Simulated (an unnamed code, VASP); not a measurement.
**Cross-check of InAs between VASP and the unnamed code**

Aim: how closely do two programs agree when they are given the same cell, functional and k mesh? The cell is taken from a series of runs on this material, whose earlier steps may have relaxed, scaled, displaced or heated it; both programs get it as it stands.

Program: the unnamed code. Level of theory: plane waves, with VASP 6.6.1 beside it; PBE. Results are calculated unless marked as measured.

### Step 1. Set-up

The cell holds 2 atoms: 1 In and 1 As. Cell: a = 4.361 Å, b = 4.328 Å, c = 25.000 Å, α = 90.0°, β = 90.0°, γ = 120.2°. Vacuum lies along c.

### Step 2. The unnamed code: zone-centre phonons, PBE, pair 1

The unnamed code runs on its PAW soft_1 files.

Second derivatives magnify differences that forces hide, and they need a tight electronic threshold.

File input.yaml:

```yaml
crystal:
  lattice:
    - [4.3608525698, 0.0, 0.0]
    - [-2.1804262849, 3.7388430165, 0.0]
    - [0.0, 0.0, 25.0]
  atoms:
    - { symbol: In, position: [0.3326925338, 0.6653850675, 0.4133924841] }
    - { symbol: As, position: [0.6673074662, 0.3346149325, 0.3866075159] }
  periodic: [true, true, false]
kpoints:
  mp_grid: { grid: [9, 9, 1] }
hamiltonian:
  xc: pbe
  pseudopotentials: { kind: paw, paw: { folder: soft_1 } }
scf:
  occupations: { method: fixed }
output:
  eigenvalues: true
phonons:
  method: dfpt
```

Run with:

```console
$ dft run input.yaml --threads 8 --pin off --max-ram 16384MiB --backend cpu --events-out ev --progress --plain --runs-dir out
```

Numbers of over 12 decimals in the logs are rounded to 6 here.

Output:

```text
zone centre: on kpoints.mp_grid the ground state, and the responses unless they are solved on pairs of k-points, stand on 25 of the mesh's 81 k-points, reduced under 2 symmetry operations, with k and −k counted as one. Each operation leaves every solved displacement unchanged or reverses it
Engine: dft, x86_64-unknown-linux-gnu
Pseudopotentials: kind: paw
Pseudopotential: In, paw, valence charge 13, recommended cutoff 420 eV (normal), soft_1/In.paw
Pseudopotential: As, paw, valence charge 15, recommended cutoff 420 eV (normal), soft_1/As.paw
Functional definition: PBE
  parameter kappa = 0.804
  parameter beta = 0.066725
  exchange = pbe_x(kappa = kappa, mu = beta*pi^2/3)
  correlation = pbe_c(beta = beta)
Crystal: 2 atoms, lattice volume = 407.614 Å³
Basis set: ecut = 420 eV, 8005 PW (Γ), exchange–correlation on 60×60×360 points (8 copies of the dense FFT grid, shifted against one another)
Bands: 18, of which v1, the nominal top of the filled ones, is band 14 counted from 1 (13 counted from 0)
Symmetry: 2 space group operations
k-points: 25 of 81 (time reversal used)
Non-local potential: In, projectors of the file, l = 0: 2, l = 1: 2, l = 2: 2, l = 3: 1
Non-local potential: As, projectors of the file, l = 0: 2, l = 1: 2, l = 2: 3, l = 3: 1
PAW form: soft (Blöchl's): semilocal exchange-correlation on the pseudo side does not see the compensation charge
PAW one-centre angular grid: In, 590 points (default); XC on 64 Gauss nodes
PAW one-centre angular grid: As, 590 points (default); XC on 64 Gauss nodes
Initial density: superposition of atomic densities (neutral atoms: chi_scale 0, normalization atom)
Initial wavefunctions: pseudopotential atomic-orbital guess
Functional: x = pbe(κ = 0.804, μ = 0.219515), c = pbe(β = 0.066725)
SCF iter   1: F=—  HF=-10454.178412 eV  |F-HF|=—  |Δ(HF+E_count)|=         —  Δρ=1.26e-2  dr2=1.80e0  ethr=3.10e-3  ⟨swp⟩=5.8  Hψ=2284  notcnv=0  defer=48
preconditioner: auto → Resta (q_TF=auto, 1.746 Å⁻¹)  ε∞=1.3  [insulator: Δε(μ)=1.117 eV  Ē_g=13.587 eV  n_scr=38 (ndim 8)  ℏωp=7.8 eV  f_vac=0.784  ε∞_Penn≈1.3  vacuum switching on, ρ_ref=1.3e-2 e/Å³]
SCF iter   2: F=—  HF=-10453.934760 eV  |F-HF|=—  |Δ(HF+E_count)|=   2.44e-1  Δρ=7.61e-3  dr2=1.13e0  ethr=3.10e-3  ⟨swp⟩=4.1  Hψ=1083  notcnv=0  defer=48
SCF iter   3: F=—  HF=-10453.759517 eV  |F-HF|=—  |Δ(HF+E_count)|=   1.75e-1  Δρ=4.00e-3  dr2=1.40e-1  ethr=3.10e-3  ⟨swp⟩=4.5  Hψ=1056  notcnv=0  defer=50
SCF iter   4: F=—  HF=-10453.738716 eV  |F-HF|=—  |Δ(HF+E_count)|=   2.08e-2  Δρ=1.53e-3  dr2=9.65e-3  ethr=5.02e-4  ⟨swp⟩=3.3  Hψ=841  notcnv=0  defer=50
SCF iter   5: F=—  HF=-10453.738276 eV  |F-HF|=—  |Δ(HF+E_count)|=   4.40e-4  Δρ=3.27e-4  dr2=2.81e-4  ethr=3.44e-5  ⟨swp⟩=3.5  Hψ=839  notcnv=0  defer=50
SCF iter   6: F=—  HF=-10453.738446 eV  |F-HF|=—  |Δ(HF+E_count)|=   1.70e-4  Δρ=8.73e-5  dr2=1.70e-5  ethr=1.00e-6  ⟨swp⟩=2.6  Hψ=862  notcnv=0  defer=50
SCF iter   7: F=—  HF=-10453.738459 eV  |F-HF|=—  |Δ(HF+E_count)|=   1.33e-5  Δρ=2.58e-5  dr2=2.77e-6  ethr=6.08e-8  ⟨swp⟩=2.8  Hψ=891  notcnv=0  defer=50
SCF iter   8: F=—  HF=-10453.738489 eV  |F-HF|=—  |Δ(HF+E_count)|=   2.96e-5  Δρ=4.16e-6  dr2=7.36e-8  ethr=9.90e-9  ⟨swp⟩=2.7  Hψ=761  notcnv=0  defer=50
SCF iter   9: F=—  HF=-10453.738489 eV  |F-HF|=—  |Δ(HF+E_count)|=   4.17e-8  Δρ=1.29e-6  dr2=1.40e-8  ethr=2.63e-10  ⟨swp⟩=3.0  Hψ=896  notcnv=0  defer=49
SCF iter  10: F=—  HF=-10453.738489 eV  |F-HF|=—  |Δ(HF+E_count)|=   6.47e-9  Δρ=3.13e-7  dr2=4.81e-10  ethr=4.99e-11  ⟨swp⟩=2.6  Hψ=837  notcnv=0  defer=49
SCF iter  11: F=-10453.738489 eV  HF=-10453.738489 eV  |F-HF|=3.64e-12  |Δ(HF+E_count)|=  6.24e-10  Δρ=1.13e-7  dr2=7.29e-11  ethr=1.00e-12  ⟨swp⟩=19.9  Hψ=4338  notcnv=0
SCF 1 converged in 11 iterations: F = -10453.738489 eV  dr2 = 7.29e-11
  greatest PAW one-centre occupation: 0.999 electrons in one spin orbital (limit 2), on the As atom at site 1 (counted from 0), in its partial waves of l = 2
DFPT response loops at Γ: preconditioner auto → none (the input reference at scf.mixing.eps_inf says where Resta's filter doesn't serve); β = 0.50; Broyden in place of MSR1
SCF converged after 11 iterations
Free energy (F): -10453.738489 eV
Harris-Foulkes:  -10453.738489 eV  (|F-HF|=3.64e-12)
Internal energy: -10453.738489 eV  (E = F + TS)
E sigma→0 (E₀):  -10453.738489 eV
Fermi energy:    -4.965569 eV
--- Per-component energies (eV) ---
  E_band       = -655.274518
  E_kinetic    = 313.786077
  E_local      = -27522.181318  (includes V_loc(G=0)·N_el)
  E_nonlocal   = -66.462068
  E_hartree    = 13584.576019
  E_xc         = -212.130384
  E_vxc        = -161.301909  (∫ρ·V_xc dr)
  E_paw        = -6221.956377  (= ΣΔE_a)
  E_vpaw       = -388.267703  (= ΣTr[D̂ρ^β])
  E_aug_tail   = 0.000144  (compensation charges beyond the density's cutoff)
  E_ewald      = 9670.629418
  E_smearing   = -0.000000  (= −TS)
  E_closure    = -0.000000  (closes the sum)
  Σ components = -10453.738489   (vs F -10453.738489, Δ=0.00e0)
--- Band table (eV; the first three rows and the last of 25) ---
  k-point 0: bands = [... 10 lower, -15.3915, -7.2828, -5.0369, -4.9656, -4.1509, -1.8145 (-1.8146°), -0.2599, -0.0207]
  k-point 1: bands = [... 10 lower, -15.2963, -7.4045, -5.8259, -5.2310, -3.2859, -1.6890 (-1.6890°), -0.2881, -0.1121]
  k-point 2: bands = [... 10 lower, -15.0285, -8.1546, -6.1651, -5.6459, -2.7859, -1.6660 (-1.6660°), -0.1818, 0.2846]
  k-point 24: bands = [... 10 lower, -14.4924, -9.4790, -6.8421, -5.5871, -2.7613, -0.4593 (-0.4593°), -0.0718, 0.9050]
  ° read free of the cell's end (the report's vacuum.weakly_bound_levels)
--- Phonons (Γ-DFPT): 6 representative perturbations + reference, on 25 of 81 k-points (Σ response iterations 24) ---
  k mesh reduced under 2 symmetry operations, with k and −k counted as one. Each operation leaves every solved displacement unchanged or reverses it
  ASR residual: 4.466e-5 → 0.000e0 eV/Å²; symmetrization residual: 1.362e-5 eV/Å²
  ASR residual per site (eV/Å²): 2.21e-5 4.47e-5
  Γ frequencies (cm⁻¹): 0.00 0.00 0.00 121.72 225.68 225.95
  non-analytic LO–TO correction: not included (Born effective charges unavailable; polar crystals: no LO–TO splitting at Γ)
```

Elapsed: 13 s, on 8 threads of Intel Xeon Platinum 8581C at 2.30GHz (Emerald Rapids), shared host; peak memory 1.4 GiB.

Reading the cycles: dr2 is the Hartree energy of the density residual (eV), the measure of convergence; HF is the Harris–Foulkes estimate of the energy, which meets the free energy F at convergence.

[end of part 1 of 3]

[Lines on the potential files, build, host, timing and source positions are cut from VASP's logs without a mark.]

[Logs are printed without paths, hosts, clocks, repeated set-up lines and the standing remarks that a program may print on its own settings, such as how far it seeks lower states.]

[Hosts, paths, dates, database ids (printed as entryN), source tags and the programs' standing remarks are cut or masked in the printed files.]

[VASP runs that did not converge can be left out without a line of their own.]
